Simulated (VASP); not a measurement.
RuPtSe3:

```
Ru Pt Se
1.0
     4.65705    0.00000    0.00000
     0.00000    4.65705    0.00000
     0.00000    0.00000    4.65705
Ru Pt Se
1 1 3
Direct
  0.50000 0.50000 0.50000
  0.00000 0.00000 0.00000
  0.00000 0.50000 0.50000
  0.50000 0.00000 0.50000
  0.50000 0.50000 0.00000
```

* Program: VASP 6.6.1
* Task: relaxation of cell and atoms
* Functional: PBE
* Potentials or basis: VASP PAW PBE potentials, release 64 (Ru_pv, Pt, Se)
* Cutoff: 600 eV
* k mesh: 4 × 4 × 4
* Occupations: gaussian, width 0.1 eV
* Spin: no spin polarisation

At the start: pressure 8.9 GPa; volume 20.20 Å³/atom.

Problem. Where does the relaxation end?

Solution. Over 3 steps the energy falls by 46.2 meV/atom and the volume is 22.03 Å³/atom (+9.1 %); space group Pm-3m (No. 221, to 0.05 Å).

The path:
```
step  energy change (eV)  largest force (eV/Å)  pressure (GPa)  volume (Å³)
   1              0.0000                0.0000            8.86       101.00
   2             -0.0974                0.0000           -4.92       118.23
   3             -0.2310                0.0000           -0.08       110.17
```

Final structure:
```xyz
5
Lattice="4.7940 0.0000 0.0000 0.0000 4.7940 0.0000 0.0000 0.0000 4.7940" Properties=species:S:1:pos:R:3 pbc="T T T"
Ru    2.3970    2.3970    2.3970
Pt    0.0000    0.0000    0.0000
Se    0.0000    2.3970    2.3970
Se    2.3970    0.0000    2.3970
Se    2.3970    2.3970    0.0000
```

Cost: the PBE cell relaxation behind this (5 atoms in its input) took 69 s of wall time on one MPI rank of AMD EPYC 9R14 (Zen 4). Command: `mpirun -np 1 vasp_std > vasp.out`. The host was shared, so the time is rough.

A closer look at the VASP input:

There is a warning in the output of the VASP run above:

```
Your highest band is occupied at some k-points! Unless you are
performing a calculation for an insulator or semiconductor, without
unoccupied bands, you have included TOO FEW BANDS!! Please increase
the parameter NBANDS in file INCAR to ensure that the highest band
is unoccupied at all k-points. It is always recommended to include
a few unoccupied bands to accelerate the convergence of
molecular-dynamics runs (even for insulators or semiconductors),
since the presence of unoccupied bands improves wavefunction
prediction and helps to suppress 'band-crossings'.
```

With 25 bands the highest one wasn't always empty. A run without an empty band can't tell whether further states should be occupied, and if they should, its results are off.

The run was repeated with this line in the INCAR, and nothing else changed:

```
NBANDS = 35
```

The warning no longer appears.

|  | first run | second run |
| --- | --- | --- |
| energy per atom, σ → 0 (eV) | -4.2850 | -4.2880 |
| relaxed volume per atom (Å³) | 22.03 | 22.03 |
| relaxed length of the first cell vector (Å) | 4.794 | 4.794 |

With the change the energy per atom falls by 0.0030 eV. As far as this setting goes, the second run's values are the better ones. The other settings and the input cell are as before, and weren't tested.

Both runs used VASP 6.6.1, the later one in a build with local bug fixes that don't change this comparison. The second took 126 s on one core of an Intel Xeon Platinum 8375C, on a shared host.
